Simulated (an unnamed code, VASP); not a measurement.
# SnSe2 in two plane-wave programs

Wanted: the spread between two codes on one cell, functional and k mesh. The cell is taken from a series of runs on this material, whose earlier steps may have relaxed, scaled, displaced or heated it; both programs get it as it stands.

Main program and level: unnamed code; plane waves, with VASP 6.6.1 beside it; PBE.

### Step 1. The starting structure

The cell holds 3 atoms: 1 Sn and 2 Se. Its edges and angles: a = 3.984 Å, b = 3.984 Å, c = 30.460 Å, α = 90.0°, β = 90.0°, γ = 120.0°. Vacuum lies along c.

### Step 2. The unnamed code: zone-centre phonons, PBE

The unnamed code runs on its PAW soft_1 files.

Second derivatives magnify differences that forces hide, and they need a tight electronic threshold.

input.yaml reads:

```yaml
crystal:
  lattice:
    - [3.9839046356, 0.0, 0.0]
    - [-1.9919523178, 3.4501626207, 0.0]
    - [0.0, 0.0, 30.46]
  atoms:
    - { symbol: Sn, position: [0.3333333333, 0.6666666667, 0.3282994091] }
    - { symbol: Se, position: [0.6666666667, 0.3333333333, 0.3844619528] }
    - { symbol: Se, position: [0.6666666667, 0.3333333333, 0.2721368654] }
  periodic: [true, true, false]
kpoints:
  mp_grid: { grid: [12, 12, 1] }
hamiltonian:
  xc: pbe
  pseudopotentials: { kind: paw, paw: { folder: soft_1 } }
scf:
  occupations: { method: gaussian, width: 0.1 }
output:
  eigenvalues: true
phonons:
  method: dfpt
```

Run with:

```bash
$ dft run input.yaml --threads 4 --pin off --max-ram 16384MiB --backend cpu --events-out ev --progress --plain --runs-dir out
```

Numbers of over 12 decimals in the logs are rounded to 6 here.

Output:

```text
Warning: crystal.symmetry: narrowed to the stabiliser of the run's FFT grids — unitary ops 12 → 6. A phonons.method: dfpt run fills in the rows of the dynamical matrix that it does not solve by its symmetry operations, which is exact only for operations that map its FFT grids onto themselves: filled in by any other, the frequencies could depend on the order in which like atoms are typed, or, by more than the grids' own error, on where the crystal sits among the grids' points. Excluded: 6 operations. The run can therefore solve more perturbations, solve them on more k-points, or both, and cost more. [rest of the remark cut]
Engine: dft, aarch64-unknown-linux-gnu
Pseudopotentials: kind: paw
Pseudopotential: Sn, paw, valence charge 14, recommended cutoff 420 eV (normal), soft_1/Sn.paw
Pseudopotential: Se, paw, valence charge 16, recommended cutoff 420 eV (normal), soft_1/Se.paw
Functional definition: PBE
  parameter kappa = 0.804
  parameter beta = 0.066725
  exchange = pbe_x(kappa = kappa, mu = beta*pi^2/3)
  correlation = pbe_c(beta = beta)
Crystal: 3 atoms, lattice volume = 418.676 Å³
Basis set: ecut = 420 eV, 8273 PW (Γ), exchange–correlation on 54×54×432 points (8 copies of the dense FFT grid, shifted against one another)
Bands: 28, of which v1, the nominal top of the filled ones, is band 23 counted from 1 (22 counted from 0)
Symmetry: 12 space group operations
k-points: 43 of 144 (irreducible under 2 space group operations, time reversal used)
Non-local potential: Sn, projectors of the file, l = 0: 2, l = 1: 2, l = 2: 2, l = 3: 1
Non-local potential: Se, projectors of the file, l = 0: 2, l = 1: 2, l = 2: 3, l = 3: 1
PAW form: soft (Blöchl's): semilocal exchange-correlation on the pseudo side does not see the compensation charge
PAW one-centre angular grid: Sn, 590 points (default); XC on 64 Gauss nodes
PAW one-centre angular grid: Se, 590 points (default); XC on 64 Gauss nodes
Initial density: superposition of atomic densities (neutral atoms: chi_scale 0, normalization atom)
Initial wavefunctions: pseudopotential atomic-orbital guess
Functional: x = pbe(κ = 0.804, μ = 0.219515), c = pbe(β = 0.066725)
SCF iter   1: F=—  HF=-16962.946115 eV  |F-HF|=—  |Δ(HF+E_count)|=         —  Δρ=1.32e-2  dr2=1.53e0  ethr=3.10e-3  ⟨swp⟩=14.0  Hψ=7734  notcnv=0
preconditioner: auto → Resta (q_TF=auto, 1.888 Å⁻¹)  ε∞=1.6  [insulator: Δε(μ)=0.404 eV  Ē_g=9.132 eV  σ=0.100 eV  W_gap=1.00  n_scr=48 (ndim 8)  ℏωp=7.3 eV  f_vac=0.764  D(μ)=0.01/eV (n_scr^D=0)  ε∞_Penn≈1.6  vacuum switching on, ρ_ref=6.0e-3 e/Å³]
SCF iter   2: F=—  HF=-16962.582281 eV  |F-HF|=—  |Δ(HF+E_count)|=   3.64e-1  Δρ=5.73e-3  dr2=2.27e-1  ethr=3.10e-3  ⟨swp⟩=4.2  Hψ=2590  notcnv=0  defer=35
preconditioner: auto → LDOS  [metal: Δε(μ)=0.105 eV  Ē_g=8.851 eV  σ=0.100 eV  W_gap=0.45  n_scr=48 (ndim 8)  ℏωp=7.3 eV  f_vac=0.766  D(μ)=1.45/eV (n_scr^D=6)  β→1.0]
SCF iter   3: F=—  HF=-16962.542847 eV  |F-HF|=—  |Δ(HF+E_count)|=   3.94e-2  Δρ=2.12e-3  dr2=3.00e-2  ethr=4.92e-4  ⟨swp⟩=4.1  Hψ=3053  notcnv=0  defer=30
SCF iter   4: F=—  HF=-16962.540710 eV  |F-HF|=—  |Δ(HF+E_count)|=   2.14e-3  Δρ=7.30e-4  dr2=3.87e-3  ethr=6.52e-5  ⟨swp⟩=3.5  Hψ=2679  notcnv=0  defer=30
SCF iter   5: F=—  HF=-16962.539999 eV  |F-HF|=—  |Δ(HF+E_count)|=   7.11e-4  Δρ=1.80e-4  dr2=1.78e-4  ethr=8.41e-6  ⟨swp⟩=2.9  Hψ=1765  notcnv=0  defer=30
SCF iter   6: F=—  HF=-16962.540044 eV  |F-HF|=—  |Δ(HF+E_count)|=   4.45e-5  Δρ=3.35e-5  dr2=7.63e-6  ethr=3.87e-7  ⟨swp⟩=3.2  Hψ=2336  notcnv=0  defer=30
SCF iter   7: F=—  HF=-16962.540046 eV  |F-HF|=—  |Δ(HF+E_count)|=   2.32e-6  Δρ=5.57e-6  dr2=1.57e-7  ethr=1.66e-8  ⟨swp⟩=3.8  Hψ=2542  notcnv=0  defer=30
SCF iter   8: F=—  HF=-16962.540086 eV  |F-HF|=—  |Δ(HF+E_count)|=   4.04e-5  Δρ=1.47e-6  dr2=1.29e-8  ethr=3.41e-10  ⟨swp⟩=2.9  Hψ=2454  notcnv=0  defer=30
SCF iter   9: F=—  HF=-16962.540086 eV  |F-HF|=—  |Δ(HF+E_count)|=   3.82e-8  Δρ=2.59e-7  dr2=3.44e-10  ethr=2.81e-11  ⟨swp⟩=3.7  Hψ=2439  notcnv=0  defer=30
SCF iter  10: F=-16962.540086 eV  HF=-16962.540086 eV  |F-HF|=5.53e-10  |Δ(HF+E_count)|=   4.14e-9  Δρ=3.97e-8  dr2=7.29e-12  ethr=1.00e-12  ⟨swp⟩=17.5  Hψ=9415  notcnv=0
SCF 1 converged in 10 iterations: F = -16962.540086 eV  dr2 = 7.29e-12
  greatest PAW one-centre occupation: 1.000 electrons in one spin orbital (limit 2), on the Se atom at site 1 (counted from 0), in its partial waves of l = 2
DFPT response loops at Γ: preconditioner auto → none (partly filled bands, converged f_vac=0.768); β = 0.50; Broyden in place of MSR1
SCF converged after 10 iterations
Free energy (F): -16962.540086 eV
Harris-Foulkes:  -16962.540086 eV  (|F-HF|=5.53e-10)
Internal energy: -16962.535497 eV  (E = F + TS)
E sigma→0 (E₀):  -16962.537792 eV
Entropy (-TS):   -0.004589 eV (-1.530 meV/atom)
Fermi energy:    -5.877859 eV
--- Per-component energies (eV) ---
  E_band       = -1506.651455
  E_kinetic    = 384.760948
  E_local      = -88643.418045  (includes V_loc(G=0)·N_el)
  E_nonlocal   = -563.581546
  E_hartree    = 44137.613162
  E_xc         = -292.724173
  E_vxc        = -256.550969  (∫ρ·V_xc dr)
  E_paw        = -8631.493045  (= ΣΔE_a)
  E_vpaw       = -703.087509  (= ΣTr[D̂ρ^β])
  E_aug_tail   = -0.000427  (compensation charges beyond the density's cutoff)
  E_ewald      = 36646.307629
  E_smearing   = -0.004589  (= −TS)
  E_closure    = -0.000000  (closes the sum)
  Σ components = -16962.540086   (vs F -16962.540086, Δ=0.00e0)
--- Band table (eV; the first three rows and the last of 43) ---
  k-point 0: bands = [... 19 lower, -6.8595, -6.8595, -6.0033, -6.0033, -5.7934, -2.8178, -2.2042, -2.2042, ... 1 higher]
  k-point 1: bands = [... 19 lower, -7.0918, -6.9700, -6.3021, -6.0456, -5.3581, -2.4635, -2.4285, -2.0682, ... 1 higher]
  k-point 2: bands = [... 19 lower, -7.4214, -7.2406, -6.6003, -6.1567, -4.9936, -2.7414, -1.8277, -1.7583, ... 1 higher]
  k-point 42: bands = [... 19 lower, -8.9779, -8.9221, -7.3427, -6.0713, -5.0205, -2.8265, -1.3270, -0.7518, ... 1 higher]
--- Phonons (Γ-DFPT): 6 representative perturbations + reference, on 43 of 144 k-points (Σ response iterations 23) ---
  ASR residual: 1.293e-4 → 0.000e0 eV/Å²; symmetrization residual: 1.745e-5 eV/Å²
  The last average, over the group as it would stand without the narrowing to the FFT grids, took up to 6.886e-6 eV/Å² of the zone centre's force constants
  ASR residual per site (eV/Å²): 1.29e-4 3.42e-5 3.83e-5
  Γ frequencies (cm⁻¹): -101.48 -101.48 0.00 0.00 0.00 111.42 111.42 193.21 207.57
  non-analytic LO–TO correction: not included (Born effective charges unavailable; polar crystals: no LO–TO splitting at Γ)
```

Run time: 1.9 min. Hardware: 4 threads of Arm Neoverse V1, shared host; peak memory 2 GiB.

(Part 1 of 2 ends here.)

[Lines on the potential files, build, host, timing and source positions are cut from VASP's logs without a mark.]

[Logs are printed without paths, hosts, clocks, repeated set-up lines and the standing remarks that a program may print on its own settings, such as how far it seeks lower states.]

[Hosts, paths, dates, database ids (printed as entryN), source tags and the programs' standing remarks are cut or masked in the printed files.]

[VASP runs that did not converge can be left out without a line of their own.]
